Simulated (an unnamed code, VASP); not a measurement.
# ZnH2: VASP beside the unnamed code, part 2 of 2

Wanted: the spread between two codes on one cell, functional and k mesh. The cell is generated by rule, not measured, and may not be a known phase. The cell is taken from a series of VASP runs on this material, whose earlier steps may have relaxed, scaled or displaced it; both programs get it as it stands. Valence electrons are named where the data sets of a main pair hold unlike numbers.

VASP 6.6.1 and the unnamed code.

So far. Step 2 (unnamed code: single point, PBEsol): The run ends at a pressure of -6.79 GPa, with forces up to 0.013 eV/Å.

## Step 6: VASP: band structure, PBEsol, spin-orbit coupling

Level of this step: PBEsol, spin-orbit coupling; plane waves and PAW (Zn, H); invented cell (VASP).

The same path points are solved in both programs, so levels can be compared one by one.

File INCAR:

```
SYSTEM = ZnH2
PREC = Accurate
ENCUT = 400
EDIFF = 1E-06
NELM = 100
ISMEAR = 0
SIGMA = 0.02
LREAL = .FALSE.
ALGO = Normal
GGA = PS
LNONCOLLINEAR = .TRUE.
MAGMOM = 0 0 0 0 0 0 0 0 0
NBANDS = 26
GGA_COMPAT = .FALSE.
LASPH = .TRUE.
LSORBIT = .TRUE.
LORBIT = 11
LWAVE = .FALSE.
LCHARG = .FALSE.
KPAR = 4
ISIF = 2
```

File POSCAR:

```
ZnH2
1.0
    3.0264171230      0.0000000000      0.0000000000
   -1.5132085620      2.6209541110      0.0000000000
    0.0000000000      0.0000000000      5.3710600000
Zn H
1 2
Direct
    0.0000000000      0.0000000000      0.0000000000
    0.3333333330      0.6666666670      0.1599022524
    0.6666666670      0.3333333330      0.8400977476
```

File KPOINTS:

```
Automatic mesh
0
Gamma
10 10 6
0 0 0
```

File KPOINTS_OPT:

```
Line mode
16
Line-mode
Reciprocal
  0.00000000   0.00000000   0.00000000 GAMMA
  0.50000000   0.00000000   0.00000000 M

  0.50000000   0.00000000   0.00000000 M
  0.33333333   0.33333333   0.00000000 K

  0.33333333   0.33333333   0.00000000 K
  0.00000000   0.00000000   0.00000000 GAMMA

  0.00000000   0.00000000   0.00000000 GAMMA
  0.00000000   0.00000000   0.50000000 A

  0.00000000   0.00000000   0.50000000 A
  0.50000000   0.00000000   0.50000000 L

  0.50000000   0.00000000   0.50000000 L
  0.33333333   0.33333333   0.50000000 H

  0.33333333   0.33333333   0.50000000 H
  0.00000000   0.00000000   0.50000000 A

  0.50000000   0.00000000   0.50000000 L
  0.50000000   0.00000000   0.00000000 M

  0.33333333   0.33333333   0.00000000 K
  0.33333333   0.33333333   0.50000000 H
```

PAW data sets: Zn and H (PBE family, release 64).

Run with:

```
$ mpirun -np 4 vasp_ncl
```

Numbers of over 12 decimals in the logs are rounded to 6 here.

Output:

```text
[banner, memory and clock lines left out]
running    4 mpi-ranks, on    1 nodes
[...]
[... a notice as in an earlier step ...]

 LDA part: xc-table for (Slater+PW92), standard interpolation
 POSCAR, INCAR and KPOINTS ok, starting setup
[...]
entering main loop
       N       E                     dE             d eps       ncg     rms          rms(c)
DAV:   1     0.663448217067E+02    0.66345E+02   -0.55580E+03  3744   0.101E+03
DAV:   2    -0.189918967648E+01   -0.68244E+02   -0.64672E+02  3948   0.239E+02
DAV:   3    -0.755520785860E+01   -0.56560E+01   -0.56131E+01  4466   0.738E+01
DAV:   4    -0.762673924425E+01   -0.71531E-01   -0.71491E-01  4134   0.896E+00
[...]
DAV:  11    -0.708293440908E+01   -0.34660E-04   -0.44983E-05  4136   0.598E-02    0.123E-02
DAV:  12    -0.708295470783E+01   -0.20299E-04   -0.25665E-05  3908   0.469E-02    0.627E-03
DAV:  13    -0.708295502142E+01   -0.31359E-06   -0.12274E-06  3952   0.151E-02
   1 F= -.70829550E+01 E0= -.70829550E+01  d E =-.144774E-32  mag=    -0.0000     0.0000    -0.0000
 Start KPOINTS_OPT (optional k-point list driver)
[... 13 lines left out ...]
DAV:   3    -0.734156182902E+04   -0.41223E+03     4464
DAV:   4    -0.734671460402E+04   -0.51528E+01     4358
DAV:   5    -0.734672791567E+04   -0.13312E-01     4342
DAV:   6    -0.734672798773E+04   -0.72064E-04     4418
DAV:   7    -0.734672798828E+04   -0.55003E-06     3188
```

From OUTCAR (step 6):

```text
  Total       -2.8106810     -2.8106810     -0.2010942      0.0000000      0.0000000     -0.0000000
  in kB     -105.6997435   -105.6997435     -7.5624388      0.0000000      0.0000000     -0.0000000
  external PRESSURE =     -72.9873086 kB  Pullay stress =       0.0000000 kB

 POSITION                                       TOTAL-FORCE (eV/Angst)
 -----------------------------------------------------------------------------------
      0.00000      0.00000      0.00000         0.000000      0.000000      0.000000
     -0.00000      1.74730      0.85884        -0.000000     -0.000000     -0.002657
      1.51321      0.87365      4.51222         0.000000      0.000000      0.002657
 -----------------------------------------------------------------------------------
    total drift:                               -0.000000     -0.000000      0.000000

  FREE ENERGIE OF THE ION-ELECTRON SYSTEM (eV)
  ---------------------------------------------------
  free  energy   TOTEN  =        -7.0829550214 eV
[... 25 lines left out ...]
    2        0.000   0.000   0.000   0.000
    3        0.000   0.000   0.000   0.000
--------------------------------------------------
tot          0.000   0.000   0.000   0.000

[... 1 part as in an earlier step ...]

[... 2 further parts left out ...]
[key lines of the parts left out:]
E-fermi :  -2.2790
```

The run ends at a pressure of -7.30 GPa, with forces up to 0.0027 eV/Å.

## Step 7: unnamed code: band structure, PBEsol, spin-orbit coupling

The same cell, functional, mesh and smearing now go to the unnamed code, which takes its cutoff from its data sets.

The cell is taken from a series of VASP runs on this material, whose earlier steps may have relaxed, scaled or displaced it; both programs get it as it stands.

File input.yaml:

```yaml
crystal:
  lattice:
    - [3.026417123, 0.0, 0.0]
    - [-1.513208562, 2.620954111, 0.0]
    - [0.0, 0.0, 5.37106]
  atoms:
    - { symbol: Zn, position: [0.0, 0.0, 0.0] }
    - { symbol: H, position: [0.333333333, 0.666666667, 0.1599022524] }
    - { symbol: H, position: [0.666666667, 0.333333333, 0.8400977476] }
hamiltonian:
  xc: pbesol
  pseudopotentials: { kind: paw_fr }
magnetization:
  noncollinear: true
  spin_orbit: true
kpoints:
  mp_grid: { grid: [10, 10, 6] }
  band_path:
    path:
      - [0.0, 0.0, 0.0]
      - [0.13333, 0.0, 0.0]
      - [0.3, 0.0, 0.0]
      - [0.46667, 0.0, 0.0]
      - [0.46667, 0.06667, 0.0]
      - [0.41111, 0.17778, 0.0]
      - [0.35556, 0.28889, 0.0]
      - [0.33333, 0.33333, 0.0]
      - [0.28889, 0.28889, 0.0]
      - [0.22222, 0.22222, 0.0]
      - [0.17778, 0.17778, 0.0]
      - [0.06667, 0.06667, 0.0]
      - [0.0, 0.0, 0.03333]
      - [0.0, 0.0, 0.2]
      - [0.0, 0.0, 0.36667]
      - [0.0, 0.0, 0.5]
      - [0.16667, 0.0, 0.5]
      - [0.3, 0.0, 0.5]
      - [0.46667, 0.0, 0.5]
      - [0.46667, 0.06667, 0.5]
      - [0.41111, 0.17778, 0.5]
      - [0.35556, 0.28889, 0.5]
      - [0.28889, 0.28889, 0.5]
      - [0.17778, 0.17778, 0.5]
      - [0.06667, 0.06667, 0.5]
      - [0.5, 0.0, 0.46667]
      - [0.5, 0.0, 0.3]
      - [0.5, 0.0, 0.13333]
      - [0.33333, 0.33333, 0.0]
      - [0.33333, 0.33333, 0.16667]
      - [0.33333, 0.33333, 0.33333]
      - [0.33333, 0.33333, 0.5]
    npoints: 1
scf:
  occupations: { method: gaussian, width: 0.02 }
  n_extra_bands: 14
output:
  forces: true
  stress: true
  eigenvalues: true
  write_density: true
  write_potential: true
  elf: true
  volumetric_format: npy
```

Run with:

```
$ dft run input.yaml --threads 2 --pin off --max-ram 4608MiB --backend cpu --events-out ev --progress --plain --runs-dir out
```

Output:

```text
[...]
non-collinear run that drives no moment, with spin-orbit: no starting moment large enough to seed its density (crystal.atoms[].spin), no starting occupations that ask for one, no magnetisation constraint and no magnetic field, so the semilocal B_xc is pinned to zero
Crystal: 3 atoms, lattice volume = 42.604 Å³
[...]
k-point 1: bands = [... 10 lower, -4.9909, -4.9909, -1.7593, -1.7593, 5.7420, 5.7420, 11.0607, 11.0607, ... 10 higher]
  k-point 2: bands = [... 10 lower, -4.9820, -4.9820, -2.0026, -2.0026, 6.7888, 6.7888, 10.4909, 10.4909, ... 10 higher]
  k-point 71: bands = [... 10 lower, -1.6229, -1.6229, -0.1570, -0.1570, 2.2682, 2.2682, 5.9225, 5.9225, ... 10 higher]
[key lines of the parts left out:]
SCF converged after 7 iterations
Magnetization: |M| = 0.0000 μB,  M = (+0.0000, +0.0000, +0.0000) μB
Free energy (F): -3311.170042 eV
Fermi energy:    1.328179 eV
P = ⅓ Tr σ = -6.8022 GPa (-68.022 kbar)
```

The job ended after 6.8 s (2 threads of Intel Xeon 6975P-C (Granite Rapids), shared host; peak memory 0.5 GiB; 12 s of CPU time).

## Step 8: Differences

What differs besides the data sets and the points named for the pairs above, as far as they apply: spin-orbit coupling enters by fully relativistic files in the unnamed code and inside the spheres in VASP. Total energies have different zeros and are not compared.

Both answers:

| quantity | unnamed code | VASP | difference |
| --- | --- | --- | --- |
| pressure (GPa) | -6.80 | -7.30 | +0.50 |
| pressure without the unnamed code's Pulay correction (GPa) | -6.94 | -7.30 | +0.36 |
| gap over the path points (eV) | 1.235 | 1.228 | +0.007 |

Levels at points of the path, from each program's valence-band top (eV; 8 filled, then empty):

| k (reciprocal lattice) | unnamed code | VASP |
| --- | --- | --- |
| 0.000 0.000 0.000 | -5.82 -5.82 -5.62 -5.62 -5.61 -5.61 -2.25 -2.25 4.70 4.70 10.57 10.57 12.40 12.40 | -5.81 -5.81 -5.62 -5.62 -5.61 -5.61 -2.25 -2.25 4.69 4.69 10.63 10.63 12.41 12.41 |
| 0.133 0.000 0.000 | -5.81 -5.81 -5.68 -5.68 -5.61 -5.61 -1.79 -1.79 5.06 5.06 8.92 8.92 10.38 10.38 | -5.80 -5.80 -5.67 -5.67 -5.61 -5.61 -1.79 -1.79 5.05 5.05 8.94 8.94 10.40 10.40 |
| 0.300 0.000 0.000 | -5.80 -5.80 -5.61 -5.61 -5.47 -5.47 -0.49 -0.49 4.37 4.37 6.54 6.54 7.96 7.96 | -5.79 -5.79 -5.61 -5.61 -5.46 -5.46 -0.49 -0.49 4.36 4.36 6.54 6.54 7.97 7.97 |
| 0.467 0.000 0.000 | -5.67 -5.67 -5.50 -5.50 -3.85 -3.85 -1.21 -1.21 3.59 3.59 5.24 5.24 9.17 9.17 | -5.67 -5.67 -5.49 -5.49 -3.85 -3.85 -1.21 -1.21 3.58 3.58 5.24 5.24 9.18 9.18 |
| 0.467 0.067 0.000 | -5.68 -5.68 -5.54 -5.54 -3.57 -3.57 -1.32 -1.32 3.60 3.60 5.13 5.13 8.40 8.40 | -5.68 -5.68 -5.53 -5.53 -3.57 -3.57 -1.32 -1.32 3.60 3.60 5.13 5.13 8.41 8.41 |
| 0.411 0.178 0.000 | -5.77 -5.77 -5.64 -5.64 -2.88 -2.88 -1.14 -1.14 2.71 2.71 5.65 5.65 7.01 7.01 | -5.77 -5.77 -5.63 -5.63 -2.89 -2.89 -1.15 -1.15 2.71 2.71 5.65 5.65 7.01 7.01 |
| 0.356 0.289 0.000 | -5.85 -5.85 -5.67 -5.67 -1.89 -1.89 -1.13 -1.13 1.40 1.40 6.61 6.61 6.94 6.94 | -5.85 -5.85 -5.66 -5.66 -1.89 -1.89 -1.14 -1.14 1.39 1.39 6.61 6.61 6.95 6.95 |
| 0.333 0.333 0.000 | -5.87 -5.87 -5.67 -5.67 -1.45 -1.45 -1.45 -1.45 1.24 1.24 7.05 7.05 7.16 7.16 | -5.86 -5.86 -5.66 -5.66 -1.45 -1.45 -1.45 -1.45 1.23 1.23 7.05 7.05 7.16 7.16 |
| 0.289 0.289 0.000 | -5.84 -5.84 -5.66 -5.66 -2.63 -2.63 -0.60 -0.60 1.74 1.74 5.75 5.75 7.83 7.83 | -5.83 -5.83 -5.65 -5.65 -2.63 -2.63 -0.60 -0.60 1.73 1.73 5.75 5.75 7.84 7.84 |
| 0.222 0.222 0.000 | -5.80 -5.80 -5.64 -5.64 -4.47 -4.47 0.00 0.00 3.56 3.56 5.07 5.07 7.70 7.70 | -5.80 -5.80 -5.63 -5.63 -4.47 -4.47 0.00 0.00 3.56 3.56 5.06 5.06 7.70 7.70 |

The largest component of a force difference here is 11 meV/Å. Among the levels compared at these points, filled levels agree within 8 meV and empty ones within 61 meV. The unnamed code's pressure holds a Pulay correction of 0.14 GPa; VASP's holds none.

## Step 9: Other set-ups

Further runs change the set-up of one program: the unnamed code's method, potentials or start, or VASP's data sets, cutoff or form of LDA. The table gives the unnamed code less VASP for each quantity, since a change that brings one quantity closer may part another.

| run | r.m.s. force difference (meV/Å) | pressure (GPa) | gap over the path points (eV) |
| --- | --- | --- | --- |
| as above | 5.0 | 0.50 | 0.0074 |
| unnamed code's all-electron LAPW method | 5.4 | 0.48 | 0.011 |

The further unnamed-code run took 47 s on 2 threads of Intel Xeon 6975P-C (Granite Rapids), shared host.

## Step 10: VASP: band structure, PBEsol

Levels along a path test the potential and the projectors away from the mesh points.

File INCAR:

```
SYSTEM = ZnH2
PREC = Accurate
ENCUT = 400
EDIFF = 1E-06
NELM = 100
ISMEAR = 0
SIGMA = 0.02
LREAL = .FALSE.
ALGO = Normal
GGA = PS
NBANDS = 20
LORBIT = 11
LWAVE = .FALSE.
LCHARG = .FALSE.
KPAR = 4
ISIF = 2
```

POSCAR is that of step 6.

KPOINTS is that of step 6.

KPOINTS_OPT is that of step 6.

Run with:

```
$ mpirun -np 4 vasp_std
```

Output:

```text
[... set-up lines as in an earlier step ...]
 entering main loop
       N       E                     dE             d eps       ncg     rms          rms(c)
DAV:   1     0.602036147629E+02    0.60204E+02   -0.53513E+03  2888   0.660E+02
DAV:   2    -0.310417703490E+01   -0.63308E+02   -0.57019E+02  3016   0.167E+02
DAV:   3    -0.758717545111E+01   -0.44830E+01   -0.44501E+01  3400   0.433E+01
DAV:   4    -0.762270376108E+01   -0.35528E-01   -0.35521E-01  3360   0.411E+00
[...]
DAV:  10    -0.707867715648E+01   -0.26924E-04   -0.10926E-04  3368   0.138E-01    0.146E-02
DAV:  11    -0.707870940290E+01   -0.32246E-04   -0.28554E-05  3092   0.402E-02    0.619E-03
DAV:  12    -0.707870948896E+01   -0.86052E-07   -0.16260E-06  3328   0.164E-02
   1 F= -.70787095E+01 E0= -.70787095E+01  d E =-.102501E-27
 Start KPOINTS_OPT (optional k-point list driver)
[... 7 lines left out ...]
DAV:   6    -0.769012536606E+04   -0.13226E-04     3296
DAV:   7    -0.769012536619E+04   -0.12981E-06     2788
k-point batch [73-144\144]
       N       E                     dE             ncg
DAV:   1    -0.237476462747E+04   -0.36753E+05     2932
DAV:   2    -0.700125038151E+04   -0.46265E+04     3012
DAV:   3    -0.734279500986E+04   -0.34154E+03     3332
DAV:   4    -0.734575719565E+04   -0.29622E+01     3296
DAV:   5    -0.734576058718E+04   -0.33915E-02     3236
DAV:   6    -0.734576059476E+04   -0.75865E-05     3052
DAV:   7    -0.734576059489E+04   -0.12343E-06     2348
```

OUTCAR, selected parts (step 10):

```text
  Total       -2.8028882     -2.8028882     -0.1931830      0.0000000      0.0000000     -0.0000000
  in kB     -105.4066825   -105.4066825     -7.2649282      0.0000000      0.0000000     -0.0000000
  external PRESSURE =     -72.6927644 kB  Pullay stress =       0.0000000 kB

 POSITION                                       TOTAL-FORCE (eV/Angst)
 -----------------------------------------------------------------------------------
      0.00000      0.00000      0.00000         0.000000      0.000000      0.000000
     -0.00000      1.74730      0.85884         0.000000      0.000000     -0.001600
      1.51321      0.87365      4.51222        -0.000000     -0.000000      0.001600
 -----------------------------------------------------------------------------------
    total drift:                               -0.000000     -0.000000      0.000000

  FREE ENERGIE OF THE ION-ELECTRON SYSTEM (eV)
  ---------------------------------------------------
  free  energy   TOTEN  =        -7.0787094890 eV

  energy  without entropy=       -7.0787094890  energy(sigma->0) =       -7.07870949

[... 1 part as in an earlier step ...]

[... 2 further parts left out ...]
[key lines of the parts left out:]
E-fermi :  -2.2939
```

The run ends at a pressure of -7.27 GPa, with forces up to 0.0016 eV/Å.

## Step 11: unnamed code: band structure, PBEsol

The same cell, functional, mesh and smearing now go to the unnamed code, which takes its cutoff from its data sets.

The cell is taken from a series of VASP runs on this material, whose earlier steps may have relaxed, scaled or displaced it; both programs get it as it stands.

Edit input.yaml of step 7 so:

```diff
@@ -11,6 +11,3 @@
   xc: pbesol
-  pseudopotentials: { kind: paw_fr }
-magnetization:
-  noncollinear: true
-  spin_orbit: true
+  pseudopotentials: { kind: paw }
 kpoints:
@@ -54,3 +51,3 @@
   occupations: { method: gaussian, width: 0.02 }
-  n_extra_bands: 14
+  n_extra_bands: 7
 output:
@@ -59,5 +56 @@
   eigenvalues: true
-  write_density: true
-  write_potential: true
-  elf: true
-  volumetric_format: npy
```

Run with:

```
$ dft run input.yaml --threads 2 --pin off --max-ram 4608MiB --backend cpu --events-out ev --progress --plain --runs-dir out
```

Output:

```text
[...]
Crystal: 3 atoms, lattice volume = 42.604 Å³
Basis set: ecut = 420 eV, 821 PW (Γ), exchange–correlation on 48×48×72 points (8 copies of the dense FFT grid, shifted against one another)
Bands: 14, of which v1, the nominal top of the filled ones, is band 7 counted from 1 (6 counted from 0)
Symmetry: 12 space group operations
[...]
k-points: 72 of 600
[...]
k-point 0: bands = [... 3 lower, -5.1587, -5.1027, -5.1027, -1.6292, 5.3212, 11.1973, 13.0278, 14.8200, ... 3 higher]
  k-point 1: bands = [... 3 lower, -5.1483, -5.1027, -5.1027, -1.7589, 5.7416, 11.0613, 12.9996, 14.8357, ... 3 higher]
  k-point 2: bands = [... 3 lower, -5.1258, -5.1028, -5.1028, -2.0022, 6.7885, 10.4909, 12.9244, 14.2439, ... 3 higher]
  k-point 71: bands = [... 3 lower, -5.2385, -5.1192, -1.6240, -0.1577, 2.2681, 5.9237, 7.6166, 7.8090, ... 3 higher]
[key lines of the parts left out:]
SCF converged after 6 iterations
Free energy (F): -3311.106528 eV
Fermi energy:    1.327847 eV
P = ⅓ Tr σ = -6.7950 GPa (-67.950 kbar)
```

It took 1.7 s on 2 threads; peak memory 0.35 GiB; 2.9 s of CPU time.

## Step 12: Side by side

Both answers:

| quantity | unnamed code | VASP | difference |
| --- | --- | --- | --- |
| pressure (GPa) | -6.79 | -7.27 | +0.47 |
| pressure without the unnamed code's Pulay correction (GPa) | -6.93 | -7.27 | +0.34 |
| gap over the path points (eV) | 1.235 | 1.228 | +0.008 |

Levels at points of the path, from each program's valence-band top (eV; 4 filled, then empty):

| k (reciprocal lattice) | unnamed code | VASP |
| --- | --- | --- |
| 0.000 0.000 0.000 | -5.78 -5.72 -5.72 -2.25 4.70 10.57 12.40 | -5.78 -5.72 -5.72 -2.25 4.70 10.63 12.41 |
| 0.133 0.000 0.000 | -5.82 -5.75 -5.74 -1.79 5.06 8.92 10.38 | -5.81 -5.74 -5.73 -1.79 5.06 8.94 10.40 |
| 0.300 0.000 0.000 | -5.78 -5.69 -5.51 -0.49 4.37 6.54 7.96 | -5.77 -5.68 -5.51 -0.49 4.37 6.54 7.97 |
| 0.467 0.000 0.000 | -5.74 -5.55 -3.85 -1.21 3.59 5.25 9.18 | -5.73 -5.54 -3.85 -1.21 3.58 5.25 9.19 |
| 0.467 0.067 0.000 | -5.74 -5.60 -3.57 -1.32 3.60 5.14 8.41 | -5.73 -5.59 -3.57 -1.33 3.60 5.13 8.41 |
| 0.411 0.178 0.000 | -5.75 -5.74 -2.88 -1.14 2.71 5.66 7.01 | -5.74 -5.74 -2.89 -1.15 2.71 5.65 7.01 |
| 0.356 0.289 0.000 | -5.86 -5.75 -1.89 -1.13 1.40 6.61 6.94 | -5.85 -5.75 -1.89 -1.14 1.39 6.61 6.95 |
| 0.333 0.333 0.000 | -5.90 -5.76 -1.45 -1.45 1.24 7.08 7.16 | -5.89 -5.75 -1.45 -1.45 1.23 7.07 7.17 |
| 0.289 0.289 0.000 | -5.86 -5.74 -2.63 -0.60 1.74 5.76 7.83 | -5.85 -5.73 -2.63 -0.60 1.73 5.75 7.84 |
| 0.222 0.222 0.000 | -5.84 -5.70 -4.48 0.00 3.56 5.07 7.70 | -5.83 -5.69 -4.48 0.00 3.56 5.06 7.70 |

The largest component of a force difference here is 11 meV/Å. Among the levels compared at these points, filled levels agree within 9 meV and empty ones within 60 meV. The unnamed code's pressure holds a Pulay correction of 0.14 GPa; VASP's holds none.

## Step 13: What the set-up changes

Further runs change the set-up of one program: the unnamed code's method, potentials or start, or VASP's data sets, cutoff or form of LDA. The table gives the unnamed code less VASP for each quantity, since a change that brings one quantity closer may part another.

| run | r.m.s. force difference (meV/Å) | pressure (GPa) | gap over the path points (eV) |
| --- | --- | --- | --- |
| as above | 5.3 | 0.47 | 0.0077 |
| unnamed code's all-electron LAPW method | 5.7 | 0.46 | 0.011 |

The further unnamed-code run took 9.1 s on 2 threads of Intel Xeon 6975P-C (Granite Rapids), shared host.

## Step 14: Outcome

| Property | Result |
| --- | --- |
| difference in gap as sampled (VASP's with further points off the mesh) (single point, PBEsol) | 0.44 eV |
| largest difference of a filled level at the path points (band structure, PBEsol, spin-orbit coupling) | 7.8 meV |
| largest difference of a filled level at the path points (band structure, PBEsol) | 8.9 meV |

What this shows: The difference in gap as sampled (VASP's with further points off the mesh) is 0.44 eV (single point, PBEsol), beyond the 0.08 eV picked in this series as the mark of a large difference. Single point, PBEsol, norm-conserving potentials (cutoff 1143 eV): r.m.s. force difference goes from 5.4 to 7.0 meV/Å. Band structure, PBEsol, spin-orbit coupling, the unnamed code's all-electron LAPW method: the difference in gap over the path points goes from 0.0074 to 0.011 eV. Band structure, PBEsol, the unnamed code's all-electron LAPW method: the difference in gap over the path points goes from 0.0077 to 0.011 eV. 6 further pairs of this series are not shown here. Such differences can come from data sets, numerical settings and the points named under the comparisons, not from the functional's error against experiment.

## A fault in the set-up: two gaps read on unlike k points

Besides its 10×10×6 mesh, VASP's effective-mass run of ZnH2 at PBEsol was given 26 more k points in KPOINTS_OPT, and its gap of 1.223 eV was read over all of them. It found its valence top at (0.232, 0.229, 0) and its conduction bottom at (0.333, 0.333, 0), off the mesh. The unnamed code's gap is read on the mesh alone, so a comparison of the two mixes the programs' difference with one of sampling.

Below, "first run" is VASP's effective-mass run of ZnH2 at PBEsol, whose input and log are not printed here. The rerun leaves KPOINTS_OPT out, so that both programs see the same points.

The runs side by side:

| run | k mesh | extra k points | gap (eV) |
| --- | --- | --- | --- |
| first run | 10×10×6 | 26 | 1.223 |
| the same again | 10×10×6 | 26 | 1.223 |
| rerun | 10×10×6 | 0 | 1.653 |

The first run was on 4 MPI ranks of AMD EPYC 7R43 (Zen 3), shared host. The later ones used another build of VASP 6.6.1, on AMD EPYC (Zen 3) in virtual machines on shared hosts.

The following had the same fault, and got the rerun's setting too:

| run | quantity | first | rerun |
| --- | --- | --- | --- |
| PBEsol with spin-orbit coupling effective-mass run (log not printed here) | gap (eV) | 1.224 | 1.653 |

On the mesh alone VASP's gap is 1.653 eV. The first run's 1.223 eV is the better estimate of the gap itself, since it saw more of the zone, but only the rerun's can be set beside the unnamed code's (differences are the unnamed code less VASP):

| gap (eV) | unnamed code | VASP, first | VASP, rerun | difference, first | difference, rerun |
| --- | --- | --- | --- | --- | --- |
| PBEsol effective-mass run (log not printed here), the unnamed code on PAW | 1.660 | 1.223 | 1.653 | +0.437 | +0.007 |
| PBEsol with spin-orbit coupling effective-mass run (log not printed here), the unnamed code on PAW | 1.660 | 1.224 | 1.653 | +0.436 | +0.007 |

For these pairs, the last column replaces the difference in the gap given above, and any verdict drawn from it. Differences of the unnamed code's other runs from the same VASP gap shift by the same amount.

[Lines on the potential files, build, host, timing and source positions are cut from VASP's logs without a mark.]

[Logs are printed without paths, hosts, clocks, repeated set-up lines and the standing remarks that a program may print on its own settings, such as how far it seeks lower states.]

[Hosts, paths, dates, database ids (printed as entryN), source tags and the programs' standing remarks are cut or masked in the printed files.]

[VASP runs that did not converge can be left out without a line of their own.]
